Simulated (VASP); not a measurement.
Wanted: the native input for a VASP 6.6.1 run.

```
Task                   : dielectric tensor
Functional             : r2SCAN
Potentials or basis    : VASP PAW PBE potentials, release 64 (Mg, Te)
Cutoff                 : 580 eV
k mesh                 : 6 × 6 × 4
Occupations            : gaussian, width 0.01 eV
Spin                   : no spin polarisation
Dipole correction      : no
Further INCAR settings : ALGO = Normal; EDIFF = 1e-08
```

The structure of MgTe lies in POSCAR:

```
MgTe
1.0
    4.7607410717      0.0000000000      0.0000000000
   -2.3803705359      4.1229227089      0.0000000000
    0.0000000000      0.0000000000      7.2087140759
Mg Te
2 2
Direct
    0.3333333333      0.6666666667     -0.0077827897
    0.6666666667      0.3333333333      0.4922172103
    0.3333333333      0.6666666667      0.3827827897
    0.6666666667      0.3333333333      0.8827827897
```

This cell differs from its parent crystal: epitaxial xy strain +4.0%.

The input as run:

INCAR

```
SYSTEM = MgTe
PREC = Accurate
ENCUT = 580
EDIFF = 1E-8
ISMEAR = 0
SIGMA = 0.01
LREAL = .FALSE.
LASPH = .TRUE.
NELM = 120
ALGO = Normal
ISIF = 2
LWAVE = .FALSE.
LCHARG = .FALSE.
METAGGA = R2SCAN
LMIXTAU = .TRUE.
LCALCEPS = .TRUE.
GGA_COMPAT = .FALSE.
```

KPOINTS

```
Automatic mesh
0
G
  6 6 4
  0 0 0
```

Potentials or basis: VASP PAW PBE potentials, release 64 (Mg, Te).

Launch:

```bash
$ cat potpaw_PBE.64/Mg/POTCAR potpaw_PBE.64/Te/POTCAR > POTCAR
$ mpirun -np 1 vasp_std > vasp.out
```

Results of the run:

```
Band gap on the k mesh                  : 2.66 eV
Electronic dielectric tensor (diagonal) : 4.91, 4.91, 4.99
Born charges (mean of the diagonal)     : Mg +1.98; Te -1.98 e
```

Caveat: the cell differs from its parent crystal (epitaxial xy strain +4.0%); the structure was generated, so it needn't be the stable form of MgTe; spin-orbit coupling is left out, which moves the levels of the heavy elements.

Wall time 40 min on 1 thread of Intel(R) Xeon(R) 6975P-C (Granite Rapids), on a shared host, peak memory 0.84 GiB.

A closer look at the VASP input:

The output of the VASP run above holds a warning:

```
One or more components of EFIELD_PEAD are too large for comfort. In
all probability, you are too near to the onset of Zener tunneling.
Possible SOLUTIONS:
) Choose a smaller electric field.
) Use a less dense grid of k-points.
```

The finite field is too strong for this gap and k mesh. Near the onset of Zener tunnelling the polarised state is no longer stable, and the response needn't be linear. A weaker field also needs a tight EDIFF, as the signal shrinks with it.

The run was repeated with this line in the INCAR, all else as before:

```
EFIELD_PEAD = 0.002 0.002 0.002
```

The warning no longer appears.

|  | first run | second run |
| --- | --- | --- |
| electronic dielectric constant, mean of the diagonal | 4.94 | 4.95 |
| largest Born charge in size, mean of the diagonal (e) | 1.98 | 2.01 |

With the change the largest Born charge rises by 0.03 e. The weaker field's signal is nearer the noise of the electronic convergence, so the difference is a guide to the uncertainty rather than a correction.

Both runs used VASP 6.6.1, the later one in a build with local bug fixes that don't change this comparison. The second took 55 min on one core of an Intel Xeon Platinum 8375C, on a shared host.
